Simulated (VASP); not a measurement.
# H2O on the (1 1 1) face of CdS, part 4 of 6

Wanted: the adsorption energy and geometry of H2O on the (1 1 1) face of CdS. The molecule starts over a hollow site, flat. The start is a cell from a database of measured crystal structures.

VASP 6.6.1, plane waves and PAW; the level of theory is named at each step.

So far. Step 4 (The free molecule): The run ended after 6 ionic steps, 0.014 eV below its first step, once the forces on the free atoms met EDIFFG = -0.03. Step 4 (The free molecule): Energy at zero smearing: -14.22348 eV.

The database entry behind the starting cell differs from later determinations by our own check (0.1 to 0.3 % short, probably kX units), so it need not match the best structure at ambient conditions.

## (5) Relaxing the adsorbed molecule

This step: PBE; plane waves and PAW (S, Cd, O, H) (VASP 6.6.1).

System of this step: Cd8H2S8O. The cell holds 19 atoms: 8 S, 8 Cd, 1 O and 2 H. Cell: a = 8.231 Å, b = 8.231 Å, c = 22.200 Å, α = 90.0°, β = 90.0°, γ = 120.0°. It derives from CdS. H2O (flat) over a hollow site of the (1 1 1) slab of CdS, cut from the database cell. Vacuum lies along c.

The molecule is set on the slab as cut, not on the relaxed one, and relaxes with the free layers. ISYM = 0 lifts the symmetry, but a start on a mirror plane can still stay on it.

Input file INCAR:

```
SYSTEM = Cd8H2S8O
PREC = Normal
ENCUT = 400
EDIFF = 1E-05
NELM = 120
ISMEAR = 0
SIGMA = 0.05
LREAL = Auto
ALGO = Fast
GGA = PE
NBANDS = 95
LORBIT = 11
LWAVE = .FALSE.
LCHARG = .FALSE.
NCORE = 4
IBRION = 2
NSW = 70
ISIF = 2
EDIFFG = -0.05
POTIM = 0.4
MAXMIX = 40
IDIPOL = 3
LDIPOL = .TRUE.
DIPOL = 0.5 0.5 0.489
ISYM = 0
```

Input file POSCAR:

```
Cd8H2S8O
1.0
    8.2307229330      0.0000000000      0.0000000000
   -4.1153614665      7.1280151515      0.0000000000
    0.0000000000      0.0000000000     22.2002232084
S Cd O H
8 8 1 2
Selective dynamics
Direct
    0.5000000000      0.0000000000      0.3680143200  F F F
    0.5000000000      0.5000000000      0.3680143200  F F F
    0.0000000000      0.0000000000      0.3680143200  F F F
    0.0000000000      0.5000000000      0.3680143200  F F F
    0.6666666700      0.8333333300      0.5193721900  T T T
    0.6666666700      0.3333333300      0.5193721900  T T T
    0.1666666700      0.8333333300      0.5193721900  T T T
    0.1666666700      0.3333333300      0.5193721900  T T T
    0.1666666700      0.8333333300      0.4058537900  F F F
    0.1666666700      0.3333333300      0.4058537900  F F F
    0.6666666700      0.8333333300      0.4058537900  F F F
    0.6666666700      0.3333333300      0.4058537900  F F F
    0.3333333300      0.6666666700      0.5572116600  T T T
    0.3333333300      0.1666666700      0.5572116600  T T T
    0.8333333300      0.6666666700      0.5572116600  T T T
    0.8333333300      0.1666666700      0.5572116600  T T T
    0.0000000000      0.0000000000      0.6319856800  T T T
    0.0223894300      0.1299283200      0.6319856800  T T T
    0.1271338800      0.0150471600      0.6319856800  T T T
```

Input file KPOINTS:

```
Automatic mesh
0
Gamma
2 2 1
0 0 0
```

The projector-augmented-wave data sets are S, Cd, O and H (PBE family, release 64).

Started as:

```bash
$ mpirun -np 4 vasp_std
```

Output:

```text
[banner, memory and clock lines left out]
running    4 mpi-ranks, on    1 nodes
[...]
LDA part: xc-table for (Slater+PW92), standard interpolation
 POSCAR, INCAR and KPOINTS ok, starting setup
[...]
entering main loop
       N       E                     dE             d eps       ncg     rms          rms(c)
DAV:   1     0.112719799352E+04    0.11272E+04   -0.51898E+04   768   0.102E+03
DAV:   2     0.711774922728E+02   -0.10560E+04   -0.10190E+04   955   0.280E+02
DAV:   3    -0.618168309178E+02   -0.13299E+03   -0.13181E+03   864   0.953E+01
DAV:   4    -0.667606603325E+02   -0.49438E+01   -0.49238E+01   880   0.189E+01
[...]
RMM:  22    -0.571120399501E+02   -0.30195E-04   -0.28799E-06   344   0.345E-03    0.565E-03
RMM:  23    -0.571120570558E+02   -0.17106E-04   -0.21379E-06   340   0.304E-03    0.957E-04
RMM:  24    -0.571120599271E+02   -0.28713E-05   -0.53172E-07   205   0.205E-03
   1 F= -.57112060E+02 E0= -.57102306E+02  d E =-.571121E+02
[... from here on, the cycles between the ionic steps are left out ...]
   2 F= -.57457233E+02 E0= -.57447608E+02  d E =-.345173E+00
   6 F= -.58151293E+02 E0= -.58141670E+02  d E =-.645740E-01
  11 F= -.58353116E+02 E0= -.58343616E+02  d E =-.721600E-01
  16 F= -.58455417E+02 E0= -.58447168E+02  d E =-.200822E-01
  21 F= -.58513651E+02 E0= -.58506542E+02  d E =-.215786E-01
  26 F= -.58595197E+02 E0= -.58588973E+02  d E =-.389631E-01
  31 F= -.58704761E+02 E0= -.58702503E+02  d E =-.883144E-01
  36 F= -.58823939E+02 E0= -.58823928E+02  d E =-.460415E-01
  41 F= -.58916309E+02 E0= -.58916306E+02  d E =-.151655E-01
  46 F= -.58971919E+02 E0= -.58971919E+02  d E =-.526989E-01
  51 F= -.59049489E+02 E0= -.59049489E+02  d E =-.282778E-01
  56 F= -.59105448E+02 E0= -.59105448E+02  d E =-.557197E-02
  61 F= -.59131408E+02 E0= -.59131408E+02  d E =-.915068E-02
  66 F= -.59148659E+02 E0= -.59148659E+02  d E =-.105266E-01
  69 F= -.59152784E+02 E0= -.59152784E+02  d E =-.172263E-02
  70 F= -.59157255E+02 E0= -.59157255E+02  d E =-.619347E-02
[...]
opt :   0.4929  next Energy=   -59.163328 (dE=-0.123E-01)
```

The job ended after 53 min (4 MPI ranks of AMD EPYC 7R43, shared host; peak memory 1 GiB).

OUTCAR, selected parts (step 5):

```text
 dipolmoment           0.000000      0.000000     -0.491661 electrons x Angstroem

 k-point     1 :       0.0000    0.0000    0.0000
  band No.  band energies     occupation
    ...
     72      -4.1599      2.00000
     73      -4.0987      2.00000
     74      -4.0785      2.00000
     75      -3.2600      2.00000
     76      -3.2533      2.00000
     77      -2.6634      0.00000
     78      -1.7911      0.00000
     79      -1.2292      0.00000
     80      -1.1103      0.00000
     81      -0.8153      0.00000
    ...

  Total        4.9736453      2.1610834     -4.6980895     -0.4655026     -0.1827822      0.0784788
  in kB        6.1181689      2.6583868     -5.7792028     -0.5726229     -0.2248436      0.0965382
  external PRESSURE =       0.9991176 kB  Pullay stress =       0.0000000 kB

 POSITION                                       TOTAL-FORCE (eV/Angst)
 -----------------------------------------------------------------------------------
      4.11536      0.00000      8.17000        -0.113541      0.149362      0.578717
      2.05768      3.56401      8.17000        -0.055759     -0.252933      0.665800
      0.00000      0.00000      8.17000         0.102034      0.159060      0.619623
     -2.05768      3.56401      8.17000         0.060851     -0.090429      0.737979
      1.96015      5.97704     11.65163        -0.005989      0.021747      0.034381
      4.03481      2.50662     12.27333        -0.035102     -0.001000      0.090135
     -2.01840      6.15770     12.08554        -0.023589      0.052670     -0.120055
      0.02449      2.27912     12.45663        -0.007131      0.112680      0.001276
     -2.05768      5.94001      9.01004        -0.002258     -0.066811     -0.407273
      0.00000      2.37601      9.01004        -0.145171      0.007416     -0.799965
      2.05768      5.94001      9.01004         0.021446     -0.005837     -0.478301
      4.11536      2.37601      9.01004         0.147470      0.060384     -0.597415
     -0.10677      4.67458     12.05300         0.071976     -0.010995     -0.063545
      2.05406      1.42169     11.20920        -0.039513     -0.034868     -0.202076
[...]
-----------------------------------------------------------------------------------
    total drift:                               -0.010185     -0.015215      0.093411

  FREE ENERGIE OF THE ION-ELECTRON SYSTEM (eV)
  ---------------------------------------------------
  free  energy   TOTEN  =       -59.1572550097 eV

  energy  without entropy=      -59.1572550097  energy(sigma->0) =      -59.15725501

 vacuum level on the upper side and lower side of the slab         1.610         3.164

[... 3 parts as in an earlier step ...]

[... 11 further parts left out ...]
[key lines of the parts left out:]
E-fermi :  -3.0010
```

CONTCAR:

```
Cd8H2S8O
   1.00000000000000
     8.2307229329999991    0.0000000000000000    0.0000000000000000
    -4.1153614664999996    7.1280151514999996    0.0000000000000000
     0.0000000000000000    0.0000000000000000   22.2002232084000006
  S               Cd              O               H
     8     8     1     2
Selective dynamics
Direct
     0.5000000000000000    0.0000000000000000    0.3680143200000003   F   F   F
     0.5000000000000000    0.5000000000000000    0.3680143200000003   F   F   F
     0.0000000000000000    0.0000000000000000    0.3680143200000003   F   F   F
     0.0000000000000000    0.5000000000000000    0.3680143200000003   F   F   F
     0.6574146281564254    0.8385282954104121    0.5248431168600455   T   T   T
     0.6660414904345543    0.3516571291646730    0.5528471119231041   T   T   T
     0.1867088225078717    0.8638728443166525    0.5443880732820496   T   T   T
     0.1628457559774474    0.3197406671720641    0.5611039788298053   T   T   T
     0.1666666699999979    0.8333333300000021    0.4058537900000019   F   F   F
     0.1666666699999979    0.3333333300000021    0.4058537900000019   F   F   F
     0.6666666699999979    0.8333333300000021    0.4058537900000019   F   F   F
     0.6666666699999979    0.3333333300000021    0.4058537900000019   F   F   F
     0.3149305208333855    0.6558043037130467    0.5429223693102214   T   T   T
     0.3492858470970808    0.1994512197048049    0.5049139934542676   T   T   T
     0.8456814746296506    0.6971133235561982    0.5559953383298966   T   T   T
     0.8331734272225586    0.1850709105097477    0.5285742557468044   T   T   T
     0.9953840185027087    0.9742316581741209    0.6583089611855050   T   T   T
     0.0344922910635611    0.1024839139434167    0.6433714579401228   T   T   T
     0.1080774423219235    0.9658915730647344    0.6498889187548753   T   T   T
```

Relaxation path (22 of 70):

```tsv
step	energy less that of the first step (eV)	largest force (eV/Å)
1	0.0000	1.4008
4	-0.9712	1.5706
8	-1.1604	0.5319
11	-1.2411	0.8010
14	-1.3022	1.3627
17	-1.3777	0.6256
21	-1.4016	2.0871
24	-1.4442	0.5610
27	-1.5044	2.3342
31	-1.5927	1.8457
34	-1.6658	1.1327
37	-1.7349	0.7173
40	-1.7891	0.7783
44	-1.8556	0.5069
47	-1.8787	0.4922
50	-1.9533	0.5015
54	-1.9864	0.3354
57	-2.0055	0.4286
60	-2.0128	0.8180
63	-2.0261	0.2750
67	-2.0381	0.8641
70	-2.0452	0.5214
```

The atoms that moved most (Å):

```tsv
atom	dx	dy	dz	length
Cd14	-0.004	0.234	-1.161	1.184
S8	0.024	-0.097	0.926	0.932
S6	-0.081	0.131	0.743	0.759
Cd16	-0.077	0.131	-0.636	0.654
O17	0.068	-0.184	0.584	0.616
S7	0.039	0.218	0.555	0.598
H19	0.045	-0.350	0.397	0.532
H18	0.213	-0.196	0.253	0.384
```

Final coordinates:

```
S Cd O H
1.0
     8.23072    0.00000    0.00000
    -4.11536    7.12802    0.00000
     0.00000    0.00000   22.20022
S Cd O H
8 8 1 2
Direct
  0.50000 0.00000 0.36801
  0.50000 0.50000 0.36801
  0.00000 0.00000 0.36801
  0.00000 0.50000 0.36801
  0.65741 0.83853 0.52484
  0.66604 0.35166 0.55285
  0.18671 0.86387 0.54439
  0.16285 0.31974 0.56110
  0.16667 0.83333 0.40585
  0.16667 0.33333 0.40585
  0.66667 0.83333 0.40585
  0.66667 0.33333 0.40585
  0.31493 0.65580 0.54292
  0.34929 0.19945 0.50491
  0.84568 0.69711 0.55600
  0.83317 0.18507 0.52857
  0.99538 0.97423 0.65831
  0.03449 0.10248 0.64337
  0.10808 0.96589 0.64989
```

The run used up its steps with a largest force of 0.52 eV/Å at its last finished step, so it is continued.

## (6) Going on with the relaxation

The relaxation goes on from its last finished geometry.

Changes to INCAR since step 5:

```diff
@@ -19,3 +19,3 @@
 EDIFFG = -0.05
-POTIM = 0.4
+POTIM = 0.25
 MAXMIX = 40
```

Input file POSCAR:

```
Cd8H2S8O
1.0
    8.2307229330      0.0000000000      0.0000000000
   -4.1153614665      7.1280151515      0.0000000000
    0.0000000000      0.0000000000     22.2002232084
S Cd O H
8 8 1 2
Selective dynamics
Direct
    0.5000000000      0.0000000000      0.3680143200  F F F
    0.5000000000      0.5000000000      0.3680143200  F F F
    0.0000000000      0.0000000000      0.3680143200  F F F
    0.0000000000      0.5000000000      0.3680143200  F F F
    0.6574146282      0.8385282954      0.5248431169  T T T
    0.6660414904      0.3516571292      0.5528471119  T T T
    0.1867088225      0.8638728443      0.5443880733  T T T
    0.1628457560      0.3197406672      0.5611039788  T T T
    0.1666666700      0.8333333300      0.4058537900  F F F
    0.1666666700      0.3333333300      0.4058537900  F F F
    0.6666666700      0.8333333300      0.4058537900  F F F
    0.6666666700      0.3333333300      0.4058537900  F F F
    0.3149305208      0.6558043037      0.5429223693  T T T
    0.3492858471      0.1994512197      0.5049139935  T T T
    0.8456814746      0.6971133236      0.5559953383  T T T
    0.8331734272      0.1850709105      0.5285742557  T T T
    0.9953840185      0.9742316582      0.6583089612  T T T
    0.0344922911      0.1024839139      0.6433714579  T T T
    0.1080774423      0.9658915731      0.6498889188  T T T
```

KPOINTS is that of step 5.

Started as:

```bash
$ mpirun -np 4 vasp_std
```

Output:

```text
[... set-up lines as in an earlier step ...]
 entering main loop
       N       E                     dE             d eps       ncg     rms          rms(c)
DAV:   1     0.112568906582E+04    0.11257E+04   -0.51879E+04   768   0.102E+03
DAV:   2     0.708460150588E+02   -0.10548E+04   -0.10178E+04   936   0.280E+02
DAV:   3    -0.620216980991E+02   -0.13287E+03   -0.13160E+03   872   0.957E+01
DAV:   4    -0.669563533690E+02   -0.49347E+01   -0.49133E+01   904   0.186E+01
[...]
RMM:  19    -0.591571992936E+02   -0.95404E-04   -0.87947E-06   448   0.550E-03    0.396E-03
RMM:  20    -0.591572416771E+02   -0.42384E-04   -0.32141E-06   353   0.360E-03    0.728E-03
RMM:  21    -0.591572511676E+02   -0.94905E-05   -0.84104E-07   217   0.229E-03
   1 F= -.59157251E+02 E0= -.59157251E+02  d E =-.591573E+02
[... from here on, the cycles between the ionic steps are left out ...]
   2 F= -.59160754E+02 E0= -.59160754E+02  d E =-.350296E-02
   6 F= -.59167418E+02 E0= -.59167418E+02  d E =-.555728E-02
  11 F= -.59186009E+02 E0= -.59186009E+02  d E =-.126552E-01
  16 F= -.59217845E+02 E0= -.59217845E+02  d E =-.318352E-01
  21 F= -.59251341E+02 E0= -.59251341E+02  d E =-.112119E-01
  26 F= -.59266886E+02 E0= -.59266886E+02  d E =-.524418E-02
  31 F= -.59275404E+02 E0= -.59275404E+02  d E =-.851816E-02
  36 F= -.59281118E+02 E0= -.59281118E+02  d E =-.571420E-02
  41 F= -.59284922E+02 E0= -.59284922E+02  d E =-.380378E-02
  46 F= -.59296536E+02 E0= -.59296536E+02  d E =-.424594E-02
  51 F= -.59314089E+02 E0= -.59314089E+02  d E =-.361950E-02
  56 F= -.59332330E+02 E0= -.59332330E+02  d E =-.372369E-02
  61 F= -.59342079E+02 E0= -.59342079E+02  d E =-.974859E-02
  66 F= -.59348113E+02 E0= -.59348113E+02  d E =-.390586E-02
  69 F= -.59348553E+02 E0= -.59348553E+02  d E =-.310437E-03
  70 F= -.59348789E+02 E0= -.59348789E+02  d E =-.236000E-03
[...]
trial-energy change:   -0.000236  1 .order   -0.000247   -0.000261   -0.000232
 step:   1.2943(harm=  2.8586)  dis= 0.00329  next Energy=   -59.349707 (dE=-0.115E-02)
```

Run time: 37 min. Hardware: 4 MPI ranks; peak memory 1 GiB.

Parts of OUTCAR (step 6):

```text
 dipolmoment           0.000000      0.000000     -0.617990 electrons x Angstroem

 k-point     1 :       0.0000    0.0000    0.0000
  band No.  band energies     occupation
    ...
     72      -4.0551      2.00000
     73      -3.8901      2.00000
     74      -3.8793      2.00000
     75      -3.1343      2.00000
     76      -3.1091      2.00000
     77      -2.5004      0.00000
     78      -1.6530      0.00000
     79      -1.2718      0.00000
     80      -0.9858      0.00000
     81      -0.5424      0.00000
    ...

  Total        4.4942923      0.4058775     -3.9331798     -0.4596111      0.0450379      0.0911669
  in kB        5.5285082      0.4992771     -4.8382738     -0.5653757      0.0554020      0.1121460
  external PRESSURE =       0.3965038 kB  Pullay stress =       0.0000000 kB

 POSITION                                       TOTAL-FORCE (eV/Angst)
 -----------------------------------------------------------------------------------
      4.11536      0.00000      8.17000        -0.048124      0.238015      0.480658
      2.05768      3.56401      8.17000        -0.013235     -0.246400      0.743399
      0.00000      0.00000      8.17000         0.047884      0.211092      0.480412
     -2.05768      3.56401      8.17000         0.004519     -0.220986      0.714332
      1.98084      6.17848     11.67352         0.024017      0.005456     -0.014082
      3.94358      2.59483     12.48880         0.014065      0.022993      0.014987
     -2.01518      6.18007     11.71716        -0.010641      0.032136     -0.007368
      0.01295      2.36808     12.40064        -0.016305      0.018843     -0.010429
     -2.05768      5.94001      9.01004        -0.072174     -0.072618     -0.416818
      0.00000      2.37601      9.01004        -0.257818     -0.119740     -0.806619
      2.05768      5.94001      9.01004         0.082109      0.125104     -0.371566
      4.11536      2.37601      9.01004         0.244182      0.007435     -0.793000
     -0.01816      4.77615     11.97905        -0.004227      0.039834      0.018407
      2.07608      1.55526     11.11965         0.002899     -0.001656      0.011378
[...]
-----------------------------------------------------------------------------------
    total drift:                               -0.000879     -0.000396      0.092661

  FREE ENERGIE OF THE ION-ELECTRON SYSTEM (eV)
  ---------------------------------------------------
  free  energy   TOTEN  =       -59.3487888771 eV

  energy  without entropy=      -59.3487888771  energy(sigma->0) =      -59.34878888

 vacuum level on the upper side and lower side of the slab         1.325         3.257

[... 5 parts as in an earlier step ...]

[... 9 further parts left out ...]
[key lines of the parts left out:]
E-fermi :  -2.8719
```

Relaxation path (22 of 70):

```tsv
step	energy less that of the first step (eV)	largest force (eV/Å)
1	0.0000	0.5194
4	-0.0081	0.2028
8	-0.0172	0.6396
11	-0.0288	0.2736
14	-0.0462	0.1890
17	-0.0640	0.3567
21	-0.0941	0.8233
24	-0.1044	0.5058
27	-0.1108	0.1784
31	-0.1182	0.5699
34	-0.1238	0.1421
37	-0.1245	0.1447
40	-0.1350	0.1321
44	-0.1350	0.3070
47	-0.1443	0.2345
50	-0.1532	0.4284
54	-0.1714	0.1815
57	-0.1761	0.4240
60	-0.1843	0.3645
63	-0.1865	0.1422
67	-0.1910	0.0785
70	-0.1915	0.1118
```

The atoms that moved most (Å):

```tsv
atom	dx	dy	dz	length
H18	-0.023	-0.404	-0.178	0.442
O17	0.093	-0.347	-0.159	0.393
S7	0.003	0.022	-0.368	0.369
Cd16	-0.087	0.246	-0.099	0.279
S6	-0.091	0.088	0.215	0.250
S5	0.021	0.201	0.022	0.204
H19	0.101	-0.164	0.044	0.198
Cd14	0.022	0.134	-0.090	0.162
```

Final coordinates:

```xyz
19
Lattice="8.2307 0.0000 0.0000 -4.1154 7.1280 0.0000 0.0000 0.0000 22.2002" Properties=species:S:1:pos:R:3
S     4.1154    0.0000    8.1700
S     2.0577    3.5640    8.1700
S     0.0000    0.0000    8.1700
S    -2.0577    3.5640    8.1700
S     1.9808    6.1785   11.6735
S     3.9436    2.5948   12.4888
S    -2.0152    6.1801   11.7172
S     0.0130    2.3681   12.4006
Cd   -2.0577    5.9400    9.0100
Cd    0.0000    2.3760    9.0100
Cd    2.0577    5.9400    9.0100
Cd    4.1154    2.3760    9.0100
Cd   -0.0182    4.7762   11.9791
Cd    2.0761    1.5553   11.1197
Cd    4.0899    5.0716   12.3631
Cd    6.0087    1.5650   11.6356
O     4.2766    6.5972   14.4559
H    -0.1608    0.3266   14.1048
H    -2.9841    6.7209   14.4715
```

The run used up its steps with a largest force of 0.11 eV/Å at its last finished step, short of the threshold. The session accepts it under a looser, picked bar, without proof that a minimum is near.

## Going back to the unfinished relaxation

The relaxation in step 6 stopped after 70 ionic steps without meeting its force threshold of 0.05 eV/Å, because NSW = 70 allowed no more. The sign is a missing line: its log doesn't end with «reached required accuracy». So its last structure isn't yet a minimum, and its CONTCAR becomes the POSCAR of a further run.

The first run and the new tries:

| run | outcome | wall time |
| --- | --- | --- |
| first run | not converged after 70 ionic steps | 37 min |
| a restart from CONTCAR | converged after 65 ionic steps | 6.2 min |

The first run was on 4 MPI ranks of AMD EPYC 7R43 (Zen 3), shared host. The rerun used another build of VASP 6.6.1, on 16 MPI ranks of AMD EPYC (Zen 4) in a virtual machine, shared host. The input that worked differs from the first in these lines:

```diff
-NSW = 70
+NSW = 200
```

VASP rounds the bands to 96 for these ranks. Started by `mpirun -np 16 vasp_std`, it ends with:

```text
DAV:   1    -0.593668936449E+02   -0.22969E-03   -0.35326E-02   832   0.497E-01    0.479E-02
RMM:   2    -0.593669376142E+02   -0.43969E-04   -0.59626E-04   675   0.679E-02    0.567E-02
RMM:   3    -0.593669409700E+02   -0.33557E-05   -0.70501E-05   638   0.253E-02
  65 F= -.59366941E+02 E0= -.59366941E+02  d E =-.273281E-03
 ZBRENT: can't locate minimum, use default step
 trial-energy change:   -0.000273  1 .order   -0.000250   -0.000280   -0.000219
 step:   2.6893(harm=  3.0931)  dis= 0.00454  next Energy=   -59.367312 (dE=-0.644E-03)
 reached required accuracy - stopping structural energy minimisation
```

Among its results: energy -59.3669 eV; gap 0.614 eV. The further steps changed the free energy by -18.2 meV for the cell. Wherever the unfinished run's energy is used above, it is off by that much.

(Part 4 of 6 ends here.)

[Lines on the potential files, build, host, timing and source positions are cut from VASP's logs without a mark.]

[Logs are printed without paths, hosts, clocks, repeated set-up lines and the standing remarks that a program may print on its own settings, such as how far it seeks lower states.]

[Hosts, paths, dates, database ids (printed as entryN), source tags and the programs' standing remarks are cut or masked in the printed files.]

[Runs that stopped without an error message from VASP are left out.]

[In band tables of VASP the shares of atoms and orbitals are scaled to a sum of 1 inside the atoms' spheres.]
